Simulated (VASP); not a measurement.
# Cr (P6_3/mmc) in VASP: a series of runs, part 3 of 3

VASP 6.6.1. The steps go on from the part before.

## (4) Relaxation of cell and atoms, PBE

This run uses another cell than the first one, of 13.31 Å³/atom.

File INCAR:

```
SYSTEM = Cr
  ALGO = Normal
  EDIFF = 1E-7
  EDIFFG = -0.04
  ENCUT = 600
  GGA = PE
  IBRION = 2
  ISIF = 3
  ISMEAR = 0
  LASPH = .TRUE.
  LCHARG = .FALSE.
  LREAL = .FALSE.
  LWAVE = .FALSE.
  NELM = 80
  NSW = 90
  PREC = Accurate
  SIGMA = 0.1
```

File KPOINTS:

```
k-points
0
G
  6 6 4
  0 0 0
```

File POSCAR:

```
Cr
1.0
    3.3400679813      0.0000000000      0.0000000000
   -1.6700339906      2.8925837222      0.0000000000
    0.0000000000      0.0000000000      5.5111121691
Cr
4
Direct
    0.3333333333      0.6666666667      0.4375000000
    0.6666666667      0.3333333333      0.9375000000
    0.6666666667      0.3333333333      0.5625000000
    0.3333333333      0.6666666667      0.0625000000
```

Potentials or basis: VASP PAW PBE potentials, release 64 (Cr_pv).

Run with:

```console
$ cat potpaw_PBE.64/Cr_pv/POTCAR > POTCAR
$ mpirun -np 1 vasp_std > vasp.out
```

OUTCAR:

```text
SYSTEM = Cr
   EDIFF = 1E-7
   EDIFFG = -0.04
   ENCUT = 600
   GGA = PE
   IBRION = 2
   ISIF = 3
   ISMEAR = 0
   LASPH = .TRUE.
   LREAL = .FALSE.
   NELM = 80
   NSW = 90
   PREC = Accurate

 ion  position               nearest neighbor table
   1  0.333  0.667  0.438-   3 2.05   3 2.05   3 2.05   4 2.07
   2  0.667  0.333  0.938-   4 2.05   4 2.05   4 2.05   3 2.07
   3  0.667  0.333  0.562-   1 2.05   1 2.05   1 2.05   2 2.07
   4  0.333  0.667  0.062-   2 2.05   2 2.05   2 2.05   1 2.07

  LATTYP: Found a hexagonal cell.
 ALAT       =     3.3400679813
 C/A-ratio  =     1.6500000000

  Lattice vectors:

 A1 = (   3.3400679813,   0.0000000000,   0.0000000000)
 A2 = (  -1.6700339906,   2.8925837222,   0.0000000000)
 A3 = (   0.0000000000,   0.0000000000,   5.5111121691)

Analysis of symmetry for initial positions (statically):
=====================================================================
 Subroutine PRICEL returns:
 Original cell was already a primitive cell.

 Routine SETGRP: Setting up the symmetry group for a
 hexagonal supercell.

 Subroutine GETGRP returns: Found 24 space group operations
 (whereof 12 operations were pure point group operations)
 out of a pool of 24 trial point group operations.

The static configuration has the point symmetry D_3d.
 The point group associated with its full space group is D_6h.

Analysis of symmetry for dynamics (positions and initial velocities):
=====================================================================
 Subroutine PRICEL returns:
 Original cell was already a primitive cell.

 Routine SETGRP: Setting up the symmetry group for a
 hexagonal supercell.

 Subroutine GETGRP returns: Found 24 space group operations
 (whereof 12 operations were pure point group operations)
 out of a pool of 24 trial point group operations.

The dynamic configuration has the point symmetry D_3d.
 The point group associated with its full space group is D_6h.

 Subroutine INISYM returns: Found 24 space group operations
 (whereof 12 operations are pure point group operations),
 and found     1 'primitive' translations

----------------------------------------------------------------------------------------

                                     Primitive cell

  volume of cell :      53.2452

  direct lattice vectors                    reciprocal lattice vectors
     3.340067981  0.000000000  0.000000000     0.299395104  0.172855844  0.000000000
    -1.670033991  2.892583722  0.000000000     0.000000000  0.345711688  0.000000000
     0.000000000  0.000000000  5.511112169     0.000000000  0.000000000  0.181451578

  length of vectors
     3.340067981  3.340067981  5.511112169     0.345711688  0.345711688  0.181451578

  position of ions in fractional coordinates (direct lattice)
     0.333333333  0.666666667  0.437500000
     0.666666667  0.333333333  0.937500000
     0.666666667  0.333333333  0.562500000
     0.333333333  0.666666667  0.062500000

  ion indices of the primitive-cell ions
   primitive index   ion index
                 1           1
                 2           2
                 3           3
                 4           4

----------------------------------------------------------------------------------------

 KPOINTS: k-points

[... 51 lines left out ...]
   NGX,Y,Z   is equivalent  to a cutoff of  13.94, 13.94, 14.48 a.u.
   NGXF,Y,Z  is equivalent  to a cutoff of  27.87, 27.87, 28.96 a.u.
 SYSTEM =  Cr
   PREC   = accura    normal or accurate (medium, high low for compatibility)
   ISTART =      0    job   : 0-new  1-cont  2-samecut
   ICHARG =      2    charge: 1-file 2-atom 10-const
   ISPIN  =      1    spin polarized calculation?
   LNONCOLLINEAR =      F non collinear calculations
   LSORBIT =      F    spin-orbit coupling
   LASPH  =      T    aspherical Exc in radial PAW
   ENCUT  =  600.0 eV  44.10 Ry    6.64 a.u.   6.67  6.67 11.01*2*pi/ulx,y,z
   NELM   =     80;   NELMIN=  2; NELMDL= -5     # of ELM steps
   EDIFF  = 0.1E-06   stopping-criterion for ELM
   LREAL  =      F    real-space projection
   EDIFFG = -.4E-01   stopping-criterion for IOM
   NSW    =     90    number of steps for IOM
   IBRION =      2    ionic relax: 0-MD 1-quasi-New 2-CG
   NFREE  =      1    steps in history (QN), initial steepest desc. (CG)
   ISIF   =      3    stress and relaxation
   ISYM   =      2    0-nonsym 1-usesym 2-fastsym
   POTIM  = 0.5000    time-step for ionic-motion
   TEBEG  =    0.0;   TEEND  =   0.0 temperature during run
   PSTRESS=    0.0 pullay stress
   NELECT =      48.0000    total number of electrons
   NUPDOWN=      -1.0000    fix difference up-down
   EMIN   =  10.00;   EMAX   =-10.00  energy-range for DOS
   EFERMI =   0.00;   METHOD = LEGACY
   ISMEAR =     0;   SIGMA  =   0.10  broadening in eV -4-tet -1-fermi 0-gaus
   EFERMI_NEDOS =   21; number of points for ismear=-14 and -15
   IALGO  =     38    algorithm
   IMIX   =      4    mixing-type and parameters
     AMIX     =   0.40;   BMIX     =  1.00
     AMIX_MAG =   1.60;   BMIX_MAG =  1.00
  volume/ion in A,a.u.               =      13.31        89.83
  Fermi-wavevector in a.u.,A,eV,Ry     =   1.581473  2.988550 34.028939  2.501056
  Thomas-Fermi vector in A             =   2.681543
   LORBIT       =      0    0 simple, 1 ext, 2 COOP (PROOUT), +10 PAW based schemes
   GGA     = PE    functional components
   LHFCALC =     F    Hartree Fock is set to
   AEXX    =    0.0000 exact exchange contribution
   IVDW    =     0    specifies the selected vdW correction
   LEPSILON=     F    determine dielectric tensor
   LRPA    =     F    only Hartree local field effects (RPA)
 conjugate gradient relaxation of ions
 non-spin polarized calculation
 Gauss-broadening in eV      SIGMA  =   0.10
  energy-cutoff  :      600.00
  volume of cell :       53.25
 maximum number of plane-waves:      1810
 NGX is ok and might be reduce to    28
   NGX = 13   NGY = 13   NGZ = 23

--------------------------------------- Ionic step        1  -------------------------------------------

 number of electron      47.9999994 magnetization

 Free energy of the ion-electron system (eV)
  ---------------------------------------------------
  ext. energy  EPLUGINS =         0.00000000
  ---------------------------------------------------
  free energy    TOTEN  =       -28.51882735 eV

  energy without entropy =      -28.49449974  energy(sigma->0) =      -28.50666354

------------------------ aborting loop because EDIFF is reached ----------------------------------------

  FORCE on cell =-STRESS in cart. coord.  units (eV):
  Direction    XX          YY          ZZ          XY          YZ          ZX
  --------------------------------------------------------------------------------------
  -------------------------------------------------------------------------------------
  Total       11.8066152     11.8066152     11.8965613      0.0000000      0.0000000      0.0000000
  in kB      355.2675131    355.2675132    357.9740415      0.0000000      0.0000000      0.0000000
  external PRESSURE =     356.1696893 kB  Pullay stress =       0.0000000 kB
[... 95 lines left out ...]
  FREE ENERGIE OF THE ION-ELECTRON SYSTEM (eV)
  ---------------------------------------------------
  free  energy   TOTEN  =       -29.7344100203 eV

  energy  without entropy=      -29.6918806788  energy(sigma->0) =      -29.71314535

 E-fermi :   9.9125     XC(G=0): -13.1224

 val. band max:        9.8726154028   @ k =   0.1667   0.0000   0.2500
 cond. band min:       9.9169136340   @ k =   0.3333   0.3333   0.0000
 fundamental gap:      0.0442982312
 Fermi energy:         9.9125189736

 k-point     1 :       0.0000    0.0000    0.0000
  band No.  band energies     occupation
      1     -33.7202      2.00000
      2     -33.0157      2.00000
      3     -32.9156      2.00000
      4     -32.8073      2.00000
      5     -32.8073      2.00000
      6     -32.7198      2.00000
[... 640 lines left out ...]
     27      10.8463      0.00000
     28      10.8463      0.00000

[... ionic steps 4 to 30 ...]

--------------------------------------- Ionic step       31  -------------------------------------------

 number of electron      48.0000082 magnetization

------------------------ aborting loop because EDIFF is reached ----------------------------------------
[... 71 lines left out ...]
--------------------------------------- Ionic step       33  -------------------------------------------

 number of electron      48.0000083 magnetization

 Free energy of the ion-electron system (eV)
  ---------------------------------------------------
  ext. energy  EPLUGINS =         0.00000000
  ---------------------------------------------------
  free energy    TOTEN  =       -35.45107076 eV

  energy without entropy =      -35.41894179  energy(sigma->0) =      -35.43500628

 E-fermi :  10.2953     XC(G=0): -13.3295

 val. band max:       10.2868486536   @ k =   0.3333   0.0000   0.2500
 cond. band min:      10.3046040593   @ k =   0.3333   0.1667   0.0000
 fundamental gap:      0.0177554056
 Fermi energy:        10.2953383805

 k-point     1 :       0.0000    0.0000    0.0000
  band No.  band energies     occupation
      1     -33.4065      2.00000
      2     -32.9162      2.00000
      3     -32.3251      2.00000
      4     -32.3068      2.00000
      5     -32.3068      2.00000
      6     -32.2256      2.00000
[... 671 lines left out ...]
  FREE ENERGIE OF THE ION-ELECTRON SYSTEM (eV)
  ---------------------------------------------------
  free  energy   TOTEN  =       -35.4510707618 eV

  energy  without entropy=      -35.4189417889  energy(sigma->0) =      -35.43500628

 reached required accuracy - stopping structural energy minimisation
```

OSZICAR:

```text
N       E                     dE             d eps       ncg     rms          rms(c)
DAV:   1     0.668521826089E+03    0.66852E+03   -0.31207E+04  1176   0.236E+03
DAV:   2     0.833277948225E+01   -0.66019E+03   -0.64683E+03  1176   0.667E+02
DAV:   3    -0.283505227787E+02   -0.36683E+02   -0.34574E+02  1608   0.168E+02
DAV:   4    -0.295981472860E+02   -0.12476E+01   -0.12177E+01  1444   0.288E+01
[... 427 lines left out ...]
DAV:   5    -0.354510727500E+02    0.90691E-05   -0.29948E-05  1580   0.390E-02    0.132E-02
DAV:   6    -0.354510714794E+02    0.12706E-05   -0.51028E-06  1504   0.182E-02    0.522E-03
DAV:   7    -0.354510709111E+02    0.56830E-06   -0.54036E-07  1164   0.743E-03    0.153E-03
DAV:   8    -0.354510707064E+02    0.20477E-06   -0.56445E-08   644   0.244E-03    0.429E-04
DAV:   9    -0.354510707618E+02   -0.55426E-07   -0.16492E-08   612   0.142E-03
  33 F= -.35451071E+02 E0= -.35435006E+02  d E =-.312169E-03
```

Wall time 15 min (1 thread of Intel Xeon Platinum 8488C (Sapphire Rapids), shared host); peak memory 0.19 GiB.

Results:

```
Free energy                           : -35.4511 eV
Relaxed volume                        : 12.09 Å³/atom
Relaxed cell                          : a = 2.608 Å, b = 2.608 Å, c = 8.211 Å, α = 90.00°, β = 90.00°, γ = 120.00°
Space group after relaxing (to 0.1 Å) : P6_3/mmc (No. 194)
Energy gained by relaxing             : 1733.1 meV/atom
Ionic steps                           : 33
Pressure after relaxing               : 0.2 GPa
Largest force after relaxing          : 0.005 eV/Å
```

Forces in eV/Å, atoms in the order of the input:
```
Cr   0.000  0.000  0.005
Cr   0.000  0.000  0.005
Cr   0.000  0.000 -0.005
Cr   0.000  0.000 -0.005
```

Step by step:
| step | energy change (eV) | largest force (eV/Å) | pressure (GPa) | volume (Å³) |
| --- | --- | --- | --- | --- |
| 1 | 0.0000 | 0.7163 | 35.62 | 53.25 |
| 2 | -0.5384 | 0.1992 | -14.39 | 79.46 |
| 3 | -1.2156 | 0.4318 | -0.57 | 66.37 |
| 4 | -1.2155 | 0.4372 | -0.11 | 66.08 |
| 5 | -1.2685 | 0.4605 | -0.34 | 66.02 |
| 6 | -1.4931 | 0.4479 | -1.51 | 65.77 |
| 7 | -2.1416 | 0.3337 | -4.53 | 65.08 |
| 8 | -2.3512 | 6.0659 | 7.71 | 62.94 |
| 9 | -2.4533 | 1.1574 | -3.25 | 64.41 |
| 10 | -2.6387 | 2.7017 | 0.57 | 63.72 |
| 11 | -2.6324 | 3.1068 | 1.49 | 63.61 |
| 12 | -2.8303 | 2.6624 | -0.84 | 63.65 |
| 13 | -3.3187 | 1.6002 | -7.06 | 63.74 |
| 14 | -3.9771 | 0.3244 | -15.94 | 63.84 |
| 15 | -4.7767 | 0.5346 | -25.44 | 63.71 |
| 16 | -5.4877 | 0.6407 | -26.73 | 62.23 |
| 17 | -6.1316 | 0.0039 | -9.95 | 56.00 |
| 18 | -6.1407 | 0.1241 | -7.38 | 55.33 |
| 19 | -6.3042 | 0.4633 | -5.23 | 54.58 |
| 20 | -6.3997 | 0.8741 | -2.32 | 53.60 |
| 21 | -6.4065 | 0.9930 | -1.20 | 53.26 |
| 22 | -6.4898 | 1.0369 | -1.85 | 52.63 |
| 23 | -6.7147 | 0.5657 | -1.64 | 50.79 |
| 24 | -6.1974 | 1.2371 | 18.84 | 47.16 |
| 25 | -6.7132 | 0.4854 | -0.43 | 50.41 |
| 26 | -6.8138 | 0.1263 | -1.48 | 49.85 |
| 27 | -6.8689 | 0.2714 | -1.46 | 49.37 |
| 28 | -6.9305 | 0.1066 | 0.28 | 48.36 |
| 29 | -6.9306 | 0.0253 | 0.75 | 48.19 |
| 30 | -6.9311 | 0.0663 | 0.66 | 48.27 |
| 31 | -6.9319 | 0.0029 | -0.57 | 48.51 |
| 32 | -6.9319 | 0.0186 | -0.30 | 48.45 |
| 33 | -6.9322 | 0.0050 | 0.16 | 48.37 |

Final structure:
```xyz
4
Lattice="2.6082 0.0000 0.0000 -1.3041 2.2587 0.0000 0.0000 0.0000 8.2109" Properties=species:S:1:pos:R:3 pbc="T T T"
Cr    0.0000    1.5058    3.1129
Cr    1.3041    0.7529    7.2184
Cr    1.3041    0.7529    5.0980
Cr    0.0000    1.5058    0.9925
```

Levels at points of the mesh, in eV from the Fermi level:
```tsv
k point	band 22	band 23	band 24	band 25	band 26	band 27
(0.00, 0.00, 0.00)	-0.71	-0.19	-0.19	0.02	0.02	0.35
(0.50, 0.00, 0.00)	-1.08	0.25	0.54	0.61	1.03	2.22
(0.00, 0.00, 0.50)	-0.58	-0.34	-0.34	-0.34	-0.34	0.53
(0.50, 0.00, 0.50)	-0.64	-0.15	-0.15	1.24	1.24	2.01
```

Caveat: the k points lie up to 0.46 Å⁻¹ apart in the final cell; the highest band isn't always empty, so the run may have too few bands; a cell axis changed by over 15 % at a fixed basis, so the end point is rough; the run has no spin polarisation.

## (5) Relaxation of cell and atoms, PBE

File INCAR:

```
PREC = Accurate
ENCUT = 600
EDIFF = 1E-7
ISMEAR = 0
SIGMA = 0.1
LREAL = F
LASPH = T
NELM = 80
ALGO = Normal
ISIF = 3
LWAVE = F
LCHARG = F
GGA = PE
IBRION = 2
NSW = 90
EDIFFG = -0.04
```

File KPOINTS:

```
Automatic mesh
0
Gamma
  9 9 2
```

File POSCAR:

```
Cr
1.0
    2.6071718112      0.0000000000      0.0000000000
   -1.3035859056      2.2578770205      0.0000000000
    0.0000000000      0.0000000000      8.2427905845
Cr
4
Direct
    0.3333333333      0.6666666667      0.3778532147
    0.6666666667      0.3333333333      0.8778532147
    0.6666666667      0.3333333333      0.6221467853
    0.3333333333      0.6666666667      0.1221467853
```

Run with:

```console
$ cat potpaw_PBE.64/Cr_pv/POTCAR > POTCAR
$ mpirun -np 1 vasp_std > vasp.out
```

Run time: 68 s. Hardware: 1 thread of Intel Xeon Platinum 8488C (Sapphire Rapids), shared host; peak memory 0.2 GiB.

Results (log left out):

* Free energy: -35.4728 eV
* Relaxed volume: 12.16 Å³/atom
* Relaxed cell: a = 2.607 Å, b = 2.607 Å, c = 8.265 Å, α = 90.00°, β = 90.00°, γ = 120.00°
* Space group after relaxing (to 0.1 Å): P6_3/mmc (No. 194)
* Energy gained by relaxing: 0.1 meV/atom
* Ionic steps: 2
* Pressure after relaxing: -0.4 GPa
* Largest force after relaxing: 0.011 eV/Å

Forces on the atoms (eV/Å):
```
Cr   0.000  0.000  0.011
Cr   0.000  0.000  0.011
Cr   0.000  0.000 -0.011
Cr   0.000  0.000 -0.011
```

Stress tensor (GPa, compression positive):
```
-0.49  0.00  0.00
 0.00 -0.49  0.00
 0.00  0.00 -0.17
```

Step by step:
```csv
step,energy change (eV),largest force (eV/Å),pressure (GPa),volume (Å³)
1,0.0000,0.0377,0.23,48.52
2,-0.0004,0.0114,-0.38,48.65
```

Final structure:
```
Cr
1.0
     2.60697    0.00000    0.00000
    -1.30349    2.25770    0.00000
     0.00000    0.00000    8.26500
Cr
4
Direct
  0.33333 0.66667 0.37807
  0.66667 0.33333 0.87807
  0.66667 0.33333 0.62193
  0.33333 0.66667 0.12193
```

Levels at points of the mesh, in eV from the Fermi level:
```
           k point  band 21  band 22  band 23  band 24  band 25  band 26  band 27  band 28
(0.00, 0.00, 0.00)    -0.75    -0.75    -0.25    -0.25    -0.04    -0.04     0.24     0.24
(0.00, 0.00, 0.50)    -0.65    -0.65    -0.39    -0.39    -0.39    -0.39     0.35     0.35
```

Caveat: the k points lie up to 0.38 Å⁻¹ apart in the final cell; the highest band isn't always empty, so the run may have too few bands; the run has no spin polarisation. Spin polarisation is off, so any magnetic state and its effect on volume and gap are missing.

## (6) The runs side by side

| task | cell | k mesh | cutoff (eV) | gap on the mesh (eV) | pressure (GPa) | relaxed volume (Å³/atom) | largest force (eV/Å) |
| --- | --- | --- | --- | --- | --- | --- | --- |
| single point | a = 2.607, b = 2.607, c = 8.243 Å, angles 90.0, 90.0, 120.0°, 4 atoms, atomic positions A | 6 × 6 × 4 | 520 | none | 0.0 | - | 0.13 |
| single point | a = 2.613, b = 2.613, c = 8.221 Å, angles 90.0, 90.0, 120.0°, 4 atoms, atomic positions B | 9 × 9 × 2 | 520 | none | 0.1 | - | 0.10 |
| relaxation of cell and atoms | relaxed from a = 3.340, b = 3.340, c = 5.511 Å, angles 90.0, 90.0, 120.0°, 4 atoms, atomic positions C | 6 × 6 × 4 | 600 | - | 0.2 | 12.09 | 0.01 |
| relaxation of cell and atoms | relaxed from a = 2.607, b = 2.607, c = 8.243 Å, angles 90.0, 90.0, 120.0°, 4 atoms, atomic positions A | 9 × 9 × 2 | 600 | - | -0.4 | 12.16 | 0.01 |

Alike in all rows: level PBE; potentials or basis VASP PAW PBE potentials, release 64 (Cr_pv); no spin polarisation; smearing gaussian 0.1 eV.

Caveats: all runs use coarse meshes; the run has no spin polarisation; the highest band isn't always empty, so the run may have too few bands (at least some runs); a cell axis changed by over 15 % at a fixed basis, so the end point is rough (at least some runs).

Total energies depend on the potentials used, so only differences within one code and one set of settings carry meaning.

The gap in the log of VASP goes by the Fermi energy; the results here count the filled bands.

Checking the settings:

The output of some of the VASP runs behind these results holds a warning:

```
Your highest band is occupied at some k-points! Unless you are
performing a calculation for an insulator or semiconductor, without
unoccupied bands, you have included TOO FEW BANDS!! Please increase
the parameter NBANDS in file INCAR to ensure that the highest band
is unoccupied at all k-points. It is always recommended to include
a few unoccupied bands to accelerate the convergence of
molecular-dynamics runs (even for insulators or semiconductors),
since the presence of unoccupied bands improves wavefunction
prediction and helps to suppress 'band-crossings'.
```

With so few bands the highest one wasn't always empty. A run without an empty band can't tell whether further states should be occupied, and if they should, its results are off.

The runs in the next table were repeated with the change shown and all else as before. The warning no longer appears. No other runs are compared here.

| run | change | quantity | first run | second run |
| --- | --- | --- | --- | --- |
| Cr, PBE, 6×6×4 mesh | NBANDS default → 40 | energy per atom, σ → 0 (eV) | -8.8588 | -8.8586 |
| Cr, PBE, 9×9×2 mesh | NBANDS default → 40 | relaxed volume per atom (Å³) | 12.16 | 12.16 |

The values in the table hardly move, which could only be known by checking.

All runs used VASP 6.6.1, the later ones in a build with local bug fixes. The second runs took 41 s to 22 min each on one core of an Intel Xeon, on a shared host.
